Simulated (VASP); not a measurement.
# MgI2 in VASP: notebook, part 3 of 3

VASP 6.6.1.

### 5 Relaxation of cell and atoms, PBE

This run uses another cell than the first one.

INCAR reads:

```
ALGO = Normal
DIPOL = 0.5 0.5 0.500
EDIFF = 1E-7
EDIFFG = -0.005
ENCUT = 600
GGA = PE
IBRION = 2
IDIPOL = 3
ISIF = 3
ISMEAR = -1
LASPH = T
LCHARG = F
LDIPOL = T
LREAL = F
LWAVE = F
NELM = 80
NSW = 80
PREC = Accurate
SIGMA = 0.02
```

KPOINTS reads:

```
k-points
0
Gamma
  12 12 1
```

POSCAR reads:

```
MgI2
1.0
    3.6398136500      0.0000000000      0.0000000000
   -1.8199068250      3.1521710859      0.0000000000
    0.0000000000      0.0000000000     18.0000000000
Mg I
1 2
Direct
    0.3333333333      0.6666666667      0.5000000000
    0.6666666667      0.3333333333      0.5987176056
    0.6666666667      0.3333333333      0.4012823944
```

Potentials or basis: VASP PAW PBE potentials, release 64 (Mg, I).

Run with:

```bash
$ cat potpaw_PBE.64/Mg/POTCAR potpaw_PBE.64/I/POTCAR > POTCAR
$ mpirun -np 1 vasp_std > vasp.out
```

Wall time 6 min (1 thread of Oxide Virtual Turin-like, shared host); peak memory 0.38 GiB.

Results (log left out):

| Item | Value |
| --- | --- |
| Free energy | -7.2554 eV |
| Relaxed cell | a = 4.099 Å, b = 4.099 Å, c = 18.440 Å, α = 90.00°, β = 90.00°, γ = 120.00° |
| Space group after relaxing (to 0.1 Å) | P-6m2 (No. 187) |
| Energy gained by relaxing | 316.1 meV/atom |
| Ionic steps | 8 |
| Band gap on the k mesh | 2.96 eV (least direct gap 3.02 eV) |

Forces on the atoms (eV/Å):
```
Mg   0.000  0.000  0.000
I    0.000  0.000 -0.002
I    0.000  0.000  0.002
```

The path:
```tsv
step	energy change (eV)	largest force (eV/Å)	pressure (GPa)	volume (Å³)
1	0.0000	1.2892	5.44	206.52
2	-0.8481	0.7168	-0.73	284.22
3	-0.8946	0.4255	0.00	264.60
4	-0.8947	0.4565	-0.08	266.40
5	-0.9455	0.1076	-0.01	267.58
6	-0.9484	0.0075	0.02	267.87
7	-0.9484	0.0179	0.02	267.89
8	-0.9484	0.0022	0.00	268.35
```

Final structure:
```yaml
crystal:
  lattice:
    - [4.09922, 0.00000, 0.00000]
    - [-2.04961, 3.55003, 0.00000]
    - [0.00000, 0.00000, 18.43996]
  atoms:
    - { symbol: Mg, position: [0.33333, 0.66667, 0.50000] }
    - { symbol: I, position: [0.66667, 0.33333, 0.60021] }
    - { symbol: I, position: [0.66667, 0.33333, 0.39979] }
```

Levels at points of the mesh, in eV from the valence-band top:
```
           k point  band 5  band 6  band 7  band 8  band 9  band 10  band 11  band 12
(0.00, 0.00, 0.00)   -0.45   -0.45    0.00    0.00    3.02     5.11     5.52     6.14
(0.50, 0.00, 0.00)   -2.52   -1.22   -0.68   -0.43    2.96     3.76     5.48     6.92
```

Caveat: the volume moved by over 15 % at a fixed basis, so the end points are rough; the relaxation moved the vacuum too, so the length across it says nothing of the material; spin-orbit coupling is left out, which moves the levels of the heavy elements.

### 6 Single point, r2SCAN

This run uses another cell than the first one.

POSCAR reads:

```
MgI2
1.0
    4.0860463750      0.0000000000      0.0000000000
   -2.0430231875      3.5386199618      0.0000000000
    0.0000000000      0.0000000000     30.9076676032
Mg I
1 2
Direct
    0.3333333333      0.6666666667      0.2911898793
    0.6666666667      0.3333333333      0.3507496087
    0.6666666667      0.3333333333      0.2316301499
```

INCAR.step1 reads:

```
SYSTEM = MgI2
ALGO = Normal ; DIPOL = 0.5 0.5 0.291
EDIFF = 1E-4 ; ENCUT = 520
GGA = PE ; IDIPOL = 3
ISMEAR = 0 ; LASPH = .True.
LCHARG = .False. ; LDIPOL = .True.
LREAL = .False. ; LWAVE = .True.
NBANDS = 15 ; NELM = 80
PREC = Accurate ; SIGMA = 0.01
```

INCAR.step2 reads:

```
SYSTEM = MgI2
ALGO = Normal ; DIPOL = 0.5 0.5 0.291
EDIFF = 1E-6 ; ENCUT = 520
IDIPOL = 3 ; ISIF = 2
ISMEAR = 0 ; ISTART = 1
LASPH = .True. ; LCHARG = .True.
LDIPOL = .True. ; LELF = .True.
LMIXTAU = .True. ; LREAL = .False.
LVACPOTAV = .True. ; LVHAR = .True.
LWAVE = .False. ; METAGGA = R2SCAN
NBANDS = 15 ; NELM = 80
PREC = Accurate ; SIGMA = 0.01
```

KPOINTS reads:

```
k-points
0
Gamma
  12 12 1
  0 0 0
```

Potentials or basis: VASP PAW PBE potentials, release 64 (Mg, I).

Run with:

```bash
$ cat potpaw_PBE.64/Mg/POTCAR potpaw_PBE.64/I/POTCAR > POTCAR
$ cp INCAR.step1 INCAR
$ mpirun -np 1 vasp_std > vasp.out
$ cp INCAR.step2 INCAR
$ mpirun -np 1 vasp_std > vasp.out
```

It took 11 min on 1 thread of Oxide Virtual Turin-like, shared host; peak memory 0.59 GiB.

The run converged. Its results:

* Free energy: -56.3631 eV
* Largest force: 0.017 eV/Å
* Band gap on the k mesh: 3.53 eV (least direct gap 3.76 eV)
* Ionisation potential of the upper face: 6.44 eV

Forces in eV/Å, atoms in the order of the input:
```
Mg   0.000  0.000  0.000
I    0.000  0.000 -0.017
I    0.000  0.000  0.017
```

Levels at points of the mesh, in eV from the valence-band top:
```csv
k point,band 5,band 6,band 7,band 8,band 9,band 10,band 11,band 12
"(0.00, 0.00, 0.00)",-0.48,-0.48,0.00,0.00,3.76,5.94,6.25,6.57
"(0.50, 0.00, 0.00)",-2.61,-1.28,-0.72,-0.45,3.53,4.26,6.09,7.41
```

Caveat: the PAW data sets were made with another functional, which shifts forces and pressure a little; spin-orbit coupling is left out, which moves the levels of the heavy elements.

### 7 Overview

| task | level | potentials or basis | cell | k mesh | cutoff (eV) | smearing | gap on the mesh (eV) | relaxed volume (Å³/atom) | largest force (eV/Å) |
| --- | --- | --- | --- | --- | --- | --- | --- | --- | --- |
| single point | PBE | VASP PAW PBE potentials, release 64 (Mg, I) | a = 4.099, b = 4.099, c = 30.908 Å, angles 90.0, 90.0, 120.0°, 3 atoms, atomic positions A | 12 × 12 × 1 | 520 | fermi-dirac 0.02 eV | 2.96 | - | 0.01 |
| relaxation of cell and atoms | PBEsol | VASP PAW PBE potentials, release 64 (Mg, I) | relaxed from a = 4.099, b = 4.099, c = 30.908 Å, angles 90.0, 90.0, 120.0°, 3 atoms, atomic positions A | 6 × 6 × 1 | 600 | fermi-dirac 0.02 eV | 2.88 | 144.20 | - |
| relaxation of cell and atoms | LDA | VASP PAW LDA potentials, release 64 (Mg, I) | relaxed from a = 4.099, b = 4.099, c = 30.908 Å, angles 90.0, 90.0, 120.0°, 3 atoms, atomic positions A | 6 × 6 × 1 | 600 | fermi-dirac 0.02 eV | 2.74 | 139.25 | - |
| relaxation of cell and atoms | PBE | VASP PAW PBE potentials, release 64 (Mg, I) | relaxed from a = 3.640, b = 3.640, c = 18.000 Å, angles 90.0, 90.0, 120.0°, 3 atoms, atomic positions B | 12 × 12 × 1 | 600 | fermi-dirac 0.02 eV | 2.96 | 89.45 | - |
| single point | r2SCAN | VASP PAW PBE potentials, release 64 (Mg, I) | a = 4.086, b = 4.086, c = 30.908 Å, angles 90.0, 90.0, 120.0°, 3 atoms, atomic positions C | 12 × 12 × 1 | 520 | gaussian 0.01 eV | 3.53 | - | 0.02 |

Alike in all rows: no spin polarisation.

Caveats: spin-orbit coupling is left out, which moves the levels of the heavy elements; the relaxation moved the vacuum too, so the length across it says nothing of the material (at least some runs); the PAW data sets were made with another functional, which shifts forces and pressure a little (at least some runs); the volume moved by over 15 % at a fixed basis, so the end points are rough (at least some runs).

Absolute energies hang on the potentials; compare differences alone.

A closer look at the VASP input:

There is a fault in the input of some of the VASP runs behind these results. ISIF = 3 relaxes the whole cell, including the vector across the vacuum. That length has no physical value to relax to, so the relaxed volume means nothing, and if the vacuum shrinks the periodic images begin to interact. Only the in-plane vectors should relax.

The runs in the next table were repeated with the change shown and all else as before. No other runs are compared here.

| run | change | quantity | first run | second run |
| --- | --- | --- | --- | --- |
| step 5: MgI2, PBE, 12×12×1 mesh | third vector fixed | length of the vector across the vacuum (Å) | 18.440 | 18.000 |
| MgI2, LDA, 6×6×1 mesh; its input isn't in this part, but step 7 uses its results | third vector fixed | length of the vector across the vacuum (Å) | 30.559 | 30.908 |

The first runs' lengths across the vacuum, and their volumes, are artefacts of the relaxation.

All runs used VASP 6.6.1, the later ones in a build with local bug fixes that don't change this comparison. The second runs took 243 s to 5.7 min each on one core of an Intel Xeon, on a shared host.
